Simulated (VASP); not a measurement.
# LaAl3 (Fm-3m) in VASP: a series of runs, part 2 of 2

VASP 6.6.1. The steps go on from the part before.

## 4. Relaxation of cell and atoms, PBE

This run uses another cell than the first one, of 24.40 Å³/atom.

Contents of INCAR:

```
SYSTEM = LaAl3
PREC = Accurate
ENCUT = 500
EDIFF = 1E-7
ISMEAR = 0
SIGMA = 0.1
LREAL = .False.
LASPH = .True.
NELM = 200
ALGO = Normal
ISIF = 3
LWAVE = .False.
LCHARG = .False.
GGA = PE
IBRION = 2
NSW = 90
EDIFFG = -0.04
GGA_COMPAT = .False.
NELMIN = 4
LMAXMIX = 6
```

Contents of KPOINTS:

```
regular mesh
0
Gamma
  4 4 4
  0 0 0
```

Contents of POSCAR:

```
LaAl3
1.0
    0.0000000000      3.6541598200      3.6541598200
    3.6541598200      0.0000000000      3.6541598200
    3.6541598200      3.6541598200      0.0000000000
La Al
1 3
Direct
    0.0000000000      0.0000000000      0.0000000000
    0.7500000000      0.7500000000      0.7500000000
    0.5000000000      0.5000000000      0.5000000000
    0.2500000000      0.2500000000      0.2500000000
```

Potentials or basis: VASP PAW PBE potentials, release 64 (La, Al).

Started as:

```sh
$ cat potpaw_PBE.64/La/POTCAR potpaw_PBE.64/Al/POTCAR > POTCAR
$ mpirun -np 1 vasp_std > vasp.out
```

OUTCAR:

```text
SYSTEM = LaAl3
   PREC = Accurate
   ENCUT = 500
   EDIFF = 1E-7
   ISMEAR = 0
   LREAL = .False.
   LASPH = .True.
   NELM = 200
   ISIF = 3
   GGA = PE
   IBRION = 2
   NSW = 90
   EDIFFG = -0.04
   NELMIN = 4

 ion  position               nearest neighbor table
   1  0.000  0.000  0.000-   2 3.16   2 3.16   2 3.16   4 3.16   4 3.16   4 3.16   4 3.16   2 3.16

   2  0.750  0.750  0.750-   3 3.16   3 3.16   3 3.16   1 3.16   1 3.16   1 3.16   3 3.16   1 3.16

   3  0.500  0.500  0.500-   4 3.16   4 3.16   4 3.16   2 3.16   2 3.16   2 3.16   4 3.16   2 3.16

   4  0.250  0.250  0.250-   1 3.16   1 3.16   1 3.16   3 3.16   3 3.16   3 3.16   3 3.16   1 3.16

  LATTYP: Found a face centered cubic cell.
 ALAT       =     7.3083196400

  Lattice vectors:

 A1 = (   0.0000000000,   3.6541598200,   3.6541598200)
 A2 = (   3.6541598200,   0.0000000000,   3.6541598200)
 A3 = (   3.6541598200,   3.6541598200,   0.0000000000)

Analysis of symmetry for initial positions (statically):
=====================================================================
 Subroutine PRICEL returns:
 Original cell was already a primitive cell.

 Routine SETGRP: Setting up the symmetry group for a
[... 150 lines left out ...]

 Free energy of the ion-electron system (eV)
  ---------------------------------------------------
  ext. energy  EPLUGINS =         0.00000000
  ---------------------------------------------------
  free energy    TOTEN  =       -16.24351920 eV

  energy without entropy =      -16.21998739  energy(sigma->0) =      -16.23175330

------------------------ aborting loop because EDIFF is reached ----------------------------------------

  FORCE on cell =-STRESS in cart. coord.  units (eV):
  Direction    XX          YY          ZZ          XY          YZ          ZX
  --------------------------------------------------------------------------------------
  -------------------------------------------------------------------------------------
  Total       -2.9724995     -2.9724995     -2.9724995      0.0000000      0.0000000     -0.0000000
  in kB      -48.8022411    -48.8022411    -48.8022411      0.0000000      0.0000000     -0.0000000
  external PRESSURE =     -48.8022411 kB  Pullay stress =       0.0000000 kB
[... 63 lines left out ...]
--------------------------------------- Ionic step        3  -------------------------------------------

 number of electron      20.0000000 magnetization

 Free energy of the ion-electron system (eV)
  ---------------------------------------------------
  ext. energy  EPLUGINS =         0.00000000
  ---------------------------------------------------
  free energy    TOTEN  =       -16.43251391 eV

  energy without entropy =      -16.40843348  energy(sigma->0) =      -16.42047370

 E-fermi :   8.3221     XC(G=0):  -9.9597

 val. band max:        8.2992532623   @ k =  -0.2500   0.2500   0.0000
 cond. band min:       8.4020609053   @ k =   0.5000   0.2500   0.0000
 fundamental gap:      0.1028076430
 Fermi energy:         8.3221074801

 k-point     1 :       0.0000    0.0000    0.0000
  band No.  band energies     occupation
      1     -24.5773      2.00000
      2      -8.5021      2.00000
      3      -8.5021      2.00000
      4      -8.5021      2.00000
      5      -0.7466      2.00000
      6       5.4189      2.00000
      7       5.4189      2.00000
      8       5.4189      2.00000
      9       6.0769      2.00000
     10       7.6244      2.00000
     11       7.6244      2.00000
     12       7.6244      2.00000
     13       8.1056      1.99780
     14       8.1056      1.99780
[... 148 lines left out ...]
  FREE ENERGIE OF THE ION-ELECTRON SYSTEM (eV)
  ---------------------------------------------------
  free  energy   TOTEN  =       -16.4325139097 eV

  energy  without entropy=      -16.4084334805  energy(sigma->0) =      -16.42047370

 reached required accuracy - stopping structural energy minimisation
```

OSZICAR:

```text
N       E                     dE             d eps       ncg     rms          rms(c)
DAV:   1     0.143245137212E+03    0.14325E+03   -0.67609E+03   224   0.148E+03
DAV:   2     0.200405442212E+01   -0.14124E+03   -0.13930E+03   328   0.228E+02
DAV:   3    -0.154736990750E+02   -0.17478E+02   -0.16744E+02   384   0.103E+02
[... 39 lines left out ...]
DAV:   5    -0.164325132597E+02   -0.32079E-05   -0.63868E-05   366   0.733E-02    0.924E-03
DAV:   6    -0.164325141723E+02   -0.91257E-06   -0.39232E-05   340   0.634E-02    0.340E-03
DAV:   7    -0.164325137398E+02    0.43244E-06   -0.47813E-06   366   0.225E-02    0.105E-03
DAV:   8    -0.164325138712E+02   -0.13133E-06   -0.19161E-07   232   0.344E-03    0.379E-04
DAV:   9    -0.164325139097E+02   -0.38497E-07   -0.18529E-08   178   0.275E-03
   3 F= -.16432514E+02 E0= -.16420474E+02  d E =-.188995E+00
```

CONTCAR:

```text
LaAl3
   1.00000000000000
     0.0000000000000000    3.5172016709918008    3.5172016709918008
     3.5172016709918008    0.0000000000000000    3.5172016709918008
     3.5172016709918008    3.5172016709918008    0.0000000000000000
  La              Al
     1     3
Direct
     0.0000000000000000    0.0000000000000000    0.0000000000000000
     0.7500000000000000    0.7500000000000000    0.7500000000000000
     0.5000000000000000    0.5000000000000000    0.5000000000000000
     0.2500000000000000    0.2500000000000000    0.2500000000000000

  0.00000000E+00  0.00000000E+00  0.00000000E+00
  0.00000000E+00  0.00000000E+00  0.00000000E+00
  0.00000000E+00  0.00000000E+00  0.00000000E+00
  0.00000000E+00  0.00000000E+00  0.00000000E+00
```

Wall time 2.4 min (1 thread of Intel Xeon 8481C, shared host); peak memory 0.25 GiB.

What came out:

```
Free energy                           : -16.4325 eV
Relaxed volume                        : 21.76 Å³/atom
Relaxed cell                          : a = 4.974 Å, b = 4.974 Å, c = 4.974 Å, α = 60.00°, β = 60.00°, γ = 60.00°
Space group after relaxing (to 0.1 Å) : Fm-3m (No. 225)
Energy gained by relaxing             : 47.2 meV/atom
Ionic steps                           : 3
Pressure after relaxing               : 0.0 GPa
```

The path:
| step | energy change (eV) | largest force (eV/Å) | pressure (GPa) | volume (Å³) |
| --- | --- | --- | --- | --- |
| 1 | 0.0000 | 0.0000 | -4.88 | 97.59 |
| 2 | -0.1885 | 0.0000 | -0.33 | 87.46 |
| 3 | -0.1890 | 0.0000 | -0.04 | 87.02 |

Final structure:
```
La Al
1.0
     0.00000    3.51720    3.51720
     3.51720    0.00000    3.51720
     3.51720    3.51720    0.00000
La Al
1 3
Direct
  0.00000 0.00000 0.00000
  0.75000 0.75000 0.75000
  0.50000 0.50000 0.50000
  0.25000 0.25000 0.25000
```

Caveat: the k points lie up to 0.39 Å⁻¹ apart in the final cell; the highest band isn't always empty, so the run may have too few bands; spin-orbit coupling is left out, which moves the levels of the heavy elements.

## 5. Summary

```tsv
task	cell	gap on the mesh (eV)	pressure (GPa)
single point	a = 4.978 Å, angles 60.0°, 4 atoms	none	-0.2
single point	a = 5.168 Å, angles 60.0°, 4 atoms	none	-4.9
relaxation of cell and atoms	relaxed from a = 5.168 Å, angles 60.0°, 4 atoms	-	0.0
```

Alike in all rows: level PBE; potentials or basis VASP PAW PBE potentials, release 64 (La, Al); no spin polarisation; k mesh 4 × 4 × 4; cutoff (eV) 500; smearing gaussian 0.1 eV.

Caveats: all runs use coarse meshes; spin-orbit coupling is left out, which moves the levels of the heavy elements; the highest band isn't always empty, so the run may have too few bands (at least some runs).

Absolute energies hang on the potentials; compare differences alone.

The gap in the log of VASP goes by the Fermi energy; the results here count the filled bands.

A second look at the settings:

The output of one of the VASP runs behind these results (LaAl3, PBE, 4×4×4 mesh) holds a warning:

```
Your highest band is occupied at some k-points! Unless you are
performing a calculation for an insulator or semiconductor, without
unoccupied bands, you have included TOO FEW BANDS!! Please increase
the parameter NBANDS in file INCAR to ensure that the highest band
is unoccupied at all k-points. It is always recommended to include
a few unoccupied bands to accelerate the convergence of
molecular-dynamics runs (even for insulators or semiconductors),
since the presence of unoccupied bands improves wavefunction
prediction and helps to suppress 'band-crossings'.
```

With 14 bands the highest one wasn't always empty. A run without an empty band can't tell whether further states should be occupied, and if they should, its results are off.

So the calculation was run again with this line in the INCAR, and nothing else changed:

```
NBANDS = 20
```

The warning no longer appears.

|  | first run | second run |
| --- | --- | --- |
| energy per atom, σ → 0 (eV) | -4.1051 | -4.1051 |
| relaxed volume per atom (Å³) | 21.76 | 21.84 |
| relaxed length of the first cell vector (Å) | 4.974 | 4.981 |

Here the values hardly move, which could only be known by checking.

Both runs used VASP 6.6.1, the later one in a build with local bug fixes. The second took 34 s on one core of an Intel Xeon 6975P-C, on a shared host.
